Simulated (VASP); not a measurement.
# Cu2O: band edges, masses and strain, part 4 of 8

Aim: the gap of Cu2O, the masses at its band edges and their response to strain. The start is a cell from a database of measured crystal structures.

VASP 6.6.1, plane waves and PAW; the level of theory is named at each step.

So far, least gap on mesh and path (eV): step 3 (bands on a dense mesh) 0.491.

The database entry behind the starting cell differs from later determinations by our own check (0.1 to 0.3 % short, probably kX units), so it need not match the best structure at ambient conditions.

## 5. Dielectric tensor, Born charges and zone-centre modes (continued)

Level of this step: PBEsol; plane waves and PAW (Cu, O) (VASP).

From OUTCAR (step 5):

```text
   NELECT =      56.0000    total number of electrons

 MACROSCOPIC STATIC DIELECTRIC TENSOR (including local field effects in DFT)
 ------------------------------------------------------
           9.969024    -0.000000     0.000000
          -0.000000     9.969024     0.000000
          -0.000000     0.000000     9.969024
 ------------------------------------------------------

 PIEZOELECTRIC TENSOR (including local field effects)  for field in x, y, z        (C/m^2)
          XX          YY          ZZ          XY          YZ          ZX
  --------------------------------------------------------------------------------
  x     0.00000     0.00000     0.00000    -0.00000     0.00000    -0.00000
  y     0.00000     0.00000     0.00000    -0.00000    -0.00000     0.00000
  z     0.00000     0.00000     0.00000     0.00000    -0.00000     0.00000

 BORN EFFECTIVE CHARGES (including local field effects) (in |e|, cummulative output)
 ---------------------------------------------------------------------------------
 ion    1
    1     0.85559     0.40120     0.40120
    2     0.40120     0.85559     0.40120
    3     0.40120     0.40120     0.85559
 ion    2
    1     0.85559    -0.40120    -0.40120
    2    -0.40120     0.85559     0.40120
    3    -0.40120     0.40120     0.85559
 ion    3
    1     0.85559     0.40120    -0.40120
    2     0.40120     0.85559    -0.40120
    3    -0.40120    -0.40120     0.85559
 ion    4
    1     0.85559    -0.40120     0.40120
    2    -0.40120     0.85559    -0.40120
    3     0.40120    -0.40120     0.85559
 ion    5
    1    -1.71118    -0.00000     0.00000
    2     0.00000    -1.71118    -0.00000
    3     0.00000     0.00000    -1.71118
 ion    6
    1    -1.71118    -0.00000    -0.00000
    2     0.00000    -1.71118    -0.00000
    3     0.00000     0.00000    -1.71118

 Eigenvectors and eigenvalues of the dynamical matrix
 ----------------------------------------------------

   1 f  =   19.009842 THz   119.442361 2PiTHz  634.100078 cm-1    78.618354 meV
             X         Y         Z           dx          dy          dz
      1.065000  1.065000  1.065000    -0.101373   -0.132624   -0.105839
      1.065000  3.195000  3.195000     0.152653   -0.174973   -0.148188
      3.195000  3.195000  1.065000    -0.101373   -0.132624    0.105839
      3.195000  1.065000  3.195000     0.152653   -0.174973    0.148188
      0.000000  0.000000  0.000000    -0.102040    0.612080   -0.000000
      2.130000  2.130000  2.130000    -0.102040    0.612080   -0.000000

   2 f  =   19.009842 THz   119.442361 2PiTHz  634.100078 cm-1    78.618354 meV
             X         Y         Z           dx          dy          dz
      1.065000  1.065000  1.065000    -0.128766   -0.128766   -0.155921
      1.065000  3.195000  3.195000     0.128766   -0.128766   -0.155921
      3.195000  3.195000  1.065000     0.128766    0.128766   -0.155921
      3.195000  1.065000  3.195000    -0.128766    0.128766   -0.155921
      0.000000  0.000000  0.000000    -0.000000    0.000000    0.620528
      2.130000  2.130000  2.130000    -0.000000    0.000000    0.620528

   3 f  =   19.009842 THz   119.442361 2PiTHz  634.100078 cm-1    78.618354 meV
             X         Y         Z           dx          dy          dz
      1.065000  1.065000  1.065000     0.174973    0.152653    0.148188
      1.065000  3.195000  3.195000     0.132624   -0.101373   -0.105839
      3.195000  3.195000  1.065000     0.174973    0.152653   -0.148188
      3.195000  1.065000  3.195000     0.132624   -0.101373    0.105839
      0.000000  0.000000  0.000000    -0.612080   -0.102040    0.000000
      2.130000  2.130000  2.130000    -0.612080   -0.102040   -0.000000

   4 f  =   15.483642 THz    97.286594 2PiTHz  516.478715 cm-1    64.035171 meV
             X         Y         Z           dx          dy          dz
      1.065000  1.065000  1.065000    -0.000000    0.000000   -0.000000
      1.065000  3.195000  3.195000     0.000000    0.000000   -0.000000
[...]
3.195000  1.065000  3.195000     0.352155   -0.344486   -0.009840
      0.000000  0.000000  0.000000     0.016820   -0.021555    0.240362
      2.130000  2.130000  2.130000     0.016820   -0.021555    0.240362

   9 f  =    4.436120 THz    27.872964 2PiTHz  147.973033 cm-1    18.346310 meV
             X         Y         Z           dx          dy          dz
      1.065000  1.065000  1.065000     0.265638   -0.273173   -0.102874
      1.065000  3.195000  3.195000    -0.161461    0.275907    0.446205
      3.195000  3.195000  1.065000     0.195229   -0.343582    0.089515
      3.195000  1.065000  3.195000    -0.091051    0.205497   -0.459564
      0.000000  0.000000  0.000000    -0.201703    0.131029    0.025865
      2.130000  2.130000  2.130000    -0.201703    0.131029    0.025865

  10 f  =    4.436120 THz    27.872964 2PiTHz  147.973033 cm-1    18.346310 meV
             X         Y         Z           dx          dy          dz
      1.065000  1.065000  1.065000     0.253075    0.140182    0.453279
      1.065000  3.195000  3.195000    -0.321507   -0.220496    0.092601
      3.195000  3.195000  1.065000     0.228950    0.116057   -0.457856
      3.195000  1.065000  3.195000    -0.297382   -0.244621   -0.097178
      0.000000  0.000000  0.000000     0.132494    0.202208    0.008862
      2.130000  2.130000  2.130000     0.132494    0.202208    0.008862

  11 f  =    2.478238 THz    15.571225 2PiTHz   82.665105 cm-1    10.249162 meV
             X         Y         Z           dx          dy          dz
      1.065000  1.065000  1.065000     0.344262    0.017903   -0.362165
      1.065000  3.195000  3.195000     0.344262   -0.017903    0.362165
      3.195000  3.195000  1.065000    -0.344262   -0.017903   -0.362165
      3.195000  1.065000  3.195000    -0.344262    0.017903    0.362165
      0.000000  0.000000  0.000000    -0.000000   -0.000000   -0.000000
      2.130000  2.130000  2.130000    -0.000000   -0.000000   -0.000000

  12 f  =    2.478238 THz    15.571225 2PiTHz   82.665105 cm-1    10.249162 meV
             X         Y         Z           dx          dy          dz
      1.065000  1.065000  1.065000    -0.219432    0.407856   -0.188423
      1.065000  3.195000  3.195000    -0.219432   -0.407856    0.188423
      3.195000  3.195000  1.065000     0.219432   -0.407856   -0.188423
      3.195000  1.065000  3.195000     0.219432    0.407856    0.188423
      0.000000  0.000000  0.000000     0.000000   -0.000000   -0.000000
      2.130000  2.130000  2.130000     0.000000   -0.000000   -0.000000

  13 f  =    2.137448 THz    13.429982 2PiTHz   71.297591 cm-1     8.839771 meV
             X         Y         Z           dx          dy          dz
      1.065000  1.065000  1.065000    -0.135479    0.025564    0.109915
      1.065000  3.195000  3.195000     0.135479   -0.309161    0.444640
      3.195000  3.195000  1.065000    -0.419076    0.309161   -0.109915
      3.195000  1.065000  3.195000     0.419076   -0.025564   -0.444640
      0.000000  0.000000  0.000000     0.000000    0.000000    0.000000
      2.130000  2.130000  2.130000     0.000000    0.000000    0.000000
    [... 43 further lines ...]
      0.000000  0.000000  0.000000     0.079935   -0.223522   -0.008506
      2.130000  2.130000  2.130000     0.079935   -0.223522   -0.008506

 MACROSCOPIC STATIC DIELECTRIC TENSOR IONIC CONTRIBUTION
 ------------------------------------------------------
           0.964268     0.000000    -0.000000
           0.000000     0.964268     0.000000
           0.000000     0.000000     0.964268
 ------------------------------------------------------

 ELASTIC MODULI CONTR FROM IONIC RELAXATION (kBar)
 Direction    XX          YY          ZZ          XY          YZ          ZX
 --------------------------------------------------------------------------------
 XX          -0.0000      0.0000      0.0000      0.0000     -0.0000      0.0000
 YY           0.0000     -0.0000      0.0000      0.0000      0.0000     -0.0000
 ZZ           0.0000      0.0000     -0.0000     -0.0000      0.0000      0.0000
 XY           0.0000      0.0000     -0.0000   -619.9136      0.0000     -0.0000
 YZ          -0.0000      0.0000      0.0000      0.0000   -619.9136      0.0000
 ZX           0.0000     -0.0000      0.0000     -0.0000      0.0000   -619.9136
 --------------------------------------------------------------------------------

 PIEZOELECTRIC TENSOR IONIC CONTR  for field in x, y, z        (C/m^2)
          XX          YY          ZZ          XY          YZ          ZX
  --------------------------------------------------------------------------------
  x    -0.00000     0.00000     0.00000    -0.00000    -0.00000     0.00000
  y     0.00000    -0.00000     0.00000     0.00000    -0.00000     0.00000
  z     0.00000     0.00000    -0.00000     0.00000    -0.00000     0.00000

[... 12 parts as in an earlier step ...]

[... 1 further part left out ...]
```

Energies printed during the response cycles are not total energies of the cell. With a direct gap this small, the dielectric response converges slowly with the mesh, so tensor and charges are uncertain; a mesh that holds the point of the least gap tends to give too large a tensor.

Numbers from this step:

| Item | Value |
| --- | --- |
| pressure of the cell | -2.389 GPa |
| largest force of the cell | 0 eV/Å |
| gap on the k-mesh | 0.4910 eV |
| least direct gap on the k-mesh | 0.4910 eV |

Electronic dielectric tensor with local fields:

```
9.97 0.00 0.00
0.00 9.97 0.00
0.00 0.00 9.97
```

Ionic part of the static dielectric tensor:

```
0.9643 0.0000 0.0000
0.0000 0.9643 0.0000
0.0000 0.0000 0.9643
```

Born effective charge (e), principal values of the symmetric part by kind of site:

```
atom  atoms with these values    low  middle   high   mean
 Cu1                        4   0.45    0.45   1.66   0.86
  O5                        2  -1.71   -1.71  -1.71  -1.71
```

In full for O5:

```
-1.71  0.00  0.00
 0.00 -1.71  0.00
 0.00  0.00 -1.71
```

Infrared lines, with heights relative to the strongest:

```
position (cm⁻¹)  lines merged  squared mode dipole, relative
             71             3                            0.0
             83             2                            0.0
            148             3                            2.4
            351             1                            0.0
            516             3                            0.0
            634             3                            100
```

Transverse limit, no LO-TO splitting. Modes at Γ, with each element's share of the kinetic energy:

```
mode  frequency (cm⁻¹)  symmetry       IR  Cu %  O %
   1              -0.6  acoustic   4.0e-7    89   11
   2              -0.6  acoustic   4.0e-7    89   11
   3              -0.6  acoustic   4.0e-7    89   11
   4              71.3       T2u  3.0e-35   100    0
   5              71.3       T2u  1.2e-34   100    0
   6              71.3       T2u  9.7e-35   100    0
   7              82.7        Eu        0   100    0
   8              82.7        Eu        0   100    0
   9             148.0       T1u    0.010    88   12
  10             148.0       T1u    0.010    88   12
  11             148.0       T1u    0.010    88   12
  12             350.8       A2u        0   100    0
  13             516.5       T2g        0     0  100
  14             516.5       T2g        0     0  100
  15             516.5       T2g        0     0  100
  16             634.1       T1u     0.42    23   77
  17             634.1       T1u     0.42    23   77
  18             634.1       T1u     0.42    23   77
```

Displacements in mode 5 (71.3 cm⁻¹), the largest set to 1:
```
Cu1  1.00 -0.03 -0.97
Cu2 -1.00 -0.93 -0.07
Cu3  0.04  0.93  0.97
Cu4 -0.04  0.03  0.07
O5   0.00  0.00  0.00
O6   0.00  0.00  0.00
```

Displacements in mode 9 (148.0 cm⁻¹), the largest set to 1:
```
Cu1  0.55  0.31  0.99
Cu2 -0.70 -0.48  0.20
Cu3  0.50  0.25 -1.00
Cu4 -0.65 -0.53 -0.21
O5   0.58  0.88  0.04
O6   0.58  0.88  0.04
```

## 6. Bands on the mesh of the strain series

The unstrained gap is taken on the mesh of the strained cells, so that mesh errors cancel.

INCAR reads:

```
SYSTEM = Cu2O
PREC = Accurate
ENCUT = 520
EDIFF = 1E-06
NELM = 100
ISMEAR = 0
SIGMA = 0.02
LREAL = .FALSE.
ALGO = Normal
GGA = PS
NBANDS = 44
LORBIT = 11
LWAVE = .FALSE.
LCHARG = .FALSE.
KPAR = 4
ISIF = 2
```

POSCAR reads:

```
Cu2O
1.0
    4.2600000000      0.0000000000      0.0000000000
    0.0000000000      4.2600000000      0.0000000000
    0.0000000000      0.0000000000      4.2600000000
Cu O
4 2
Direct
    0.2500000000      0.2500000000      0.2500000000
    0.2500000000      0.7500000000      0.7500000000
    0.7500000000      0.7500000000      0.2500000000
    0.7500000000      0.2500000000      0.7500000000
    0.0000000000      0.0000000000      0.0000000000
    0.5000000000      0.5000000000      0.5000000000
```

KPOINTS reads:

```
Automatic mesh
0
Gamma
6 6 6
0 0 0
```

KPOINTS_OPT reads:

```
Line mode
16
Line-mode
Reciprocal
  0.00000000   0.00000000   0.00000000 GAMMA
  0.00000000   0.50000000   0.00000000 X

  0.00000000   0.50000000   0.00000000 X
  0.50000000   0.50000000   0.00000000 M

  0.50000000   0.50000000   0.00000000 M
  0.00000000   0.00000000   0.00000000 GAMMA

  0.00000000   0.00000000   0.00000000 GAMMA
  0.50000000   0.50000000   0.50000000 R

  0.50000000   0.50000000   0.50000000 R
  0.00000000   0.50000000   0.00000000 X

  0.50000000   0.50000000   0.00000000 M
  0.50000000   0.50000000   0.50000000 R
```

PAW data sets: Cu and O (PBE family, release 64).

Launch:

```bash
> mpirun -np 4 vasp_std
```

Log:

```text
[... set-up lines as in an earlier step ...]
 entering main loop
       N       E                     dE             d eps       ncg     rms          rms(c)
DAV:   1     0.552459172906E+03    0.55246E+03   -0.23683E+04  1784   0.199E+03
DAV:   2     0.629478418042E+02   -0.48951E+03   -0.45208E+03  1768   0.412E+02
DAV:   3    -0.304757856643E+02   -0.93424E+02   -0.86734E+02  1896   0.190E+02
DAV:   4    -0.361589890338E+02   -0.56832E+01   -0.55987E+01  2396   0.565E+01
DAV:   5    -0.362324215678E+02   -0.73433E-01   -0.73383E-01  2292   0.685E+00    0.193E+01
DAV:   6    -0.339505433155E+02    0.22819E+01   -0.43885E+01  2244   0.122E+02    0.136E+01
DAV:   7    -0.299480860592E+02    0.40025E+01   -0.12854E+01  2372   0.796E+01    0.281E+00
DAV:   8    -0.299645168810E+02   -0.16431E-01   -0.95803E-01  2460   0.604E+00    0.153E+00
DAV:   9    -0.299362859418E+02    0.28231E-01   -0.56133E-02  2224   0.268E+00    0.538E-01
DAV:  10    -0.299318094768E+02    0.44765E-02   -0.18272E-02  2432   0.199E+00    0.164E-01
DAV:  11    -0.299316117117E+02    0.19777E-03   -0.17460E-03  2576   0.482E-01    0.615E-02
DAV:  12    -0.299315504516E+02    0.61260E-04   -0.24054E-04  2432   0.168E-01    0.153E-02
DAV:  13    -0.299315511969E+02   -0.74529E-06   -0.51787E-05  2448   0.894E-02    0.622E-03
DAV:  14    -0.299315509701E+02    0.22679E-06   -0.44395E-06  1764   0.308E-02
   1 F= -.29931551E+02 E0= -.29931551E+02  d E =-.697968E-32
 Start KPOINTS_OPT (optional k-point list driver)
k-point batch [1-20\96]
       N       E                     dE             ncg
DAV:   1     0.118292295322E+05   -0.40015E+04     1800
DAV:   2     0.241764953946E+04   -0.94116E+04     1768
DAV:   3     0.602596059001E+03   -0.18151E+04     1888
DAV:   4     0.490567731024E+03   -0.11203E+03     2360
DAV:   5     0.488945814657E+03   -0.16219E+01     2148
DAV:   6     0.488908948443E+03   -0.36866E-01     2304
DAV:   7     0.488907619081E+03   -0.13294E-02     2248
DAV:   8     0.488907559002E+03   -0.60079E-04     2024
DAV:   9     0.488907555724E+03   -0.32778E-05     1604
DAV:  10     0.488907555381E+03   -0.34342E-06     1216
[...]
k-point batch [81-96\96]
       N       E                     dE             ncg
DAV:   1     0.147940042242E+05   -0.21056E+05     1416
DAV:   2     0.716179998436E+04   -0.76322E+04     1408
DAV:   3     0.572270719778E+04   -0.14391E+04     1504
DAV:   4     0.564248126107E+04   -0.80226E+02     1812
DAV:   5     0.564134118915E+04   -0.11401E+01     1720
DAV:   6     0.564131520594E+04   -0.25983E-01     1720
DAV:   7     0.564131409962E+04   -0.11063E-02     1728
DAV:   8     0.564131404256E+04   -0.57057E-04     1576
DAV:   9     0.564131403943E+04   -0.31254E-05     1312
DAV:  10     0.564131403911E+04   -0.32022E-06      960
```

Elapsed: 31 s, on 4 MPI ranks of AMD EPYC 9R45, shared host; peak memory 0.87 GiB; 2 min of CPU time.

From OUTCAR (step 6):

```text
   k-points           NKPTS =     20   k-points in BZ     NKDIM =     20   number of bands    NBANDS=     44

   NELECT =      56.0000    total number of electrons

 E-fermi :   4.7711

 k-point     1 :       0.0000    0.0000    0.0000
  band No.  band energies     occupation
    ...
     24       3.0394      2.00000
     25       3.0394      2.00000
     26       4.6095      2.00000
     27       4.6095      2.00000
     28       4.6095      2.00000
     29       5.1005      0.00000
     30       5.7864      0.00000
     31       5.7864      0.00000
     32      12.5046      0.00000
     33      12.5046      0.00000
    ...

  Total       -1.1118197     -1.1118197     -1.1118197      0.0000000     -0.0000000      0.0000000
  in kB      -23.0417861    -23.0417861    -23.0417861      0.0000000     -0.0000000      0.0000000
  external PRESSURE =     -23.0417861 kB  Pullay stress =       0.0000000 kB

 POSITION                                       TOTAL-FORCE (eV/Angst)
 -----------------------------------------------------------------------------------
      1.06500      1.06500      1.06500        -0.000000     -0.000000      0.000000
      1.06500      3.19500      3.19500         0.000000      0.000000      0.000000
      3.19500      3.19500      1.06500        -0.000000     -0.000000      0.000000
      3.19500      1.06500      3.19500         0.000000      0.000000     -0.000000
      0.00000      0.00000      0.00000         0.000000     -0.000000     -0.000000
      2.13000      2.13000      2.13000         0.000000     -0.000000     -0.000000
 -----------------------------------------------------------------------------------
    total drift:                               -0.000000      0.000000      0.000000

  FREE ENERGIE OF THE ION-ELECTRON SYSTEM (eV)
  ---------------------------------------------------
  free  energy   TOTEN  =       -29.9315509701 eV

  energy  without entropy=      -29.9315509701  energy(sigma->0) =      -29.93155097

[... 9 parts as in an earlier step ...]

[... 7 further parts left out ...]
```

This step gave:

```
SCF cycles   : 14
bands        : 44
Fermi energy : 4.771 eV
pressure     : -2.304 GPa
```

Electronic bands along the path, in eV, zero at the valence-band top; v1 is the highest filled band, c1 the lowest empty one:

```
          point     v4     v3     v2     v1    c1    c2    c3    c4
              Γ  -1.57   0.00   0.00   0.00  0.49  1.18  1.18  7.89
0.47 of the way  -1.57  -1.28  -0.13  -0.13  0.96  1.99  2.49  7.14
              X  -1.19  -1.19  -0.40  -0.40  2.23  2.23  4.18  4.18
0.53 of the way  -1.24  -1.24  -0.56  -0.56  2.17  2.17  3.85  3.85
              M  -1.20  -1.20  -0.66  -0.66  1.86  1.86  3.82  3.82
0.53 of the way  -1.52  -1.21  -0.55  -0.25  1.33  2.46  3.02  5.60
              Γ  -1.57   0.00   0.00   0.00  0.49  1.18  1.18  7.89
0.53 of the way  -1.44  -0.85  -0.85  -0.54  1.95  3.15  3.15  4.39
              R  -1.02  -0.57  -0.57  -0.57  2.40  2.40  2.40  4.85
0.53 of the way  -1.32  -1.11  -0.68  -0.57  2.28  2.79  3.12  4.42
              X  -1.19  -1.19  -0.40  -0.40  2.23  2.23  4.18  4.18
      jump to M  -1.20  -1.20  -0.66  -0.66  1.86  1.86  3.82  3.82
0.47 of the way  -0.98  -0.98  -0.86  -0.60  1.68  3.31  3.33  3.33
              R  -1.02  -0.57  -0.57  -0.57  2.40  2.40  2.40  4.85
```

Of the projections kept (Cu, O), the largest for each band there; the rest of the weight can lie on other orbitals:

```
point       v4       v3       v2       v1       c1       c2       c3       c4
    Γ  Cu 1.00  Cu 0.86  Cu 0.86  Cu 0.86  Cu 0.87  Cu 1.00  Cu 1.00  Cu 0.63
    X  Cu 0.84  Cu 0.84  Cu 0.87  Cu 0.87  Cu 0.64  Cu 0.64  Cu 1.00  Cu 1.00
    M  Cu 0.84  Cu 0.84  Cu 0.87  Cu 0.87  Cu 0.88  Cu 0.88  Cu 0.51  Cu 0.51
    Γ  Cu 1.00  Cu 0.86  Cu 0.86  Cu 0.86  Cu 0.87  Cu 1.00  Cu 1.00  Cu 0.63
    R  Cu 0.97  Cu 0.92  Cu 0.92  Cu 0.92  Cu 0.54  Cu 0.54  Cu 0.54  Cu 0.63
    X  Cu 0.84  Cu 0.84  Cu 0.87  Cu 0.87  Cu 0.64  Cu 0.64  Cu 1.00  Cu 1.00
```

The value for the least gap on mesh and path stays at 0.491 eV, as in step 3 (changed since: k-mesh 6×6×6 and points per path segment 16).

## Rerun: LASPH was left off and too coarse a k mesh for the dielectric tensor

The input of the phonon run of Cu2O at PBEsol doesn't set LASPH, which is off by default. Inside the PAW spheres, exchange and correlation then miss part of what the density's non-spherical shape contributes. That usually matters most for d and f shells, such as those of Cu, and VASP doesn't warn of it.

The dielectric tensor of the same run comes from a 6×6×6 mesh. It converges far more slowly with the k mesh than the energy does, because the transitions with the least energy weigh most and often lie in a small part of the zone. VASP doesn't warn of that, so only denser meshes can show it.

The rerun turns LASPH on and has a denser mesh (without the modes, to save time). Changes to INCAR:

```diff
-IBRION = 8
+LASPH = .TRUE.
```

KPOINTS:

```
Automatic mesh
0
Gamma
18 18 18
0 0 0
```

VASP rounds the bands to 36 for these ranks. Before and after:

| run | LASPH | k mesh | ε∞ xx | Born charge xx of the first O (e) | wall time |
| --- | --- | --- | --- | --- | --- |
| first run | off | 6×6×6 | 9.969 | -1.711 | 3.1 min |
| the same again | off | 6×6×6 | 9.969 | -1.711 | 87 s |
| test | on | 9×9×9 | 9.402 | -1.661 | 1.8 min |
| test | on | 12×12×12 | 9.286 | -1.652 | 3.6 min |
| rerun | on | 18×18×18 | 9.247 | -1.650 | 8.7 min |

The last two rows agree within 0.039 in ε∞ and 0.003 e, so these results are converged in these settings to about that. The first run was on 4 MPI ranks of AMD EPYC 9R45 (Zen 5), shared host. The new runs used another build of VASP 6.6.1, on 16 MPI ranks of AMD EPYC (Zen 4) in a virtual machine, shared host.

ε∞ xx goes from 9.969 to 9.247 (-7.2 %) and the Born charge xx of the first O goes from -1.711 to -1.650 e (-3.6 %). The new values replace the first ones. The other numbers above are still those of the first settings.

[end of part 4 of 8]

[Lines on the potential files, build, host, timing and source positions are cut from VASP's logs without a mark.]

[Logs are printed without paths, hosts, clocks, repeated set-up lines and the standing remarks that a program may print on its own settings, such as how far it seeks lower states.]

[Hosts, paths, dates, database ids (printed as entryN), source tags and the programs' standing remarks are cut or masked in the printed files.]

[In band tables of VASP the shares of atoms and orbitals are scaled to a sum of 1 inside the atoms' spheres.]
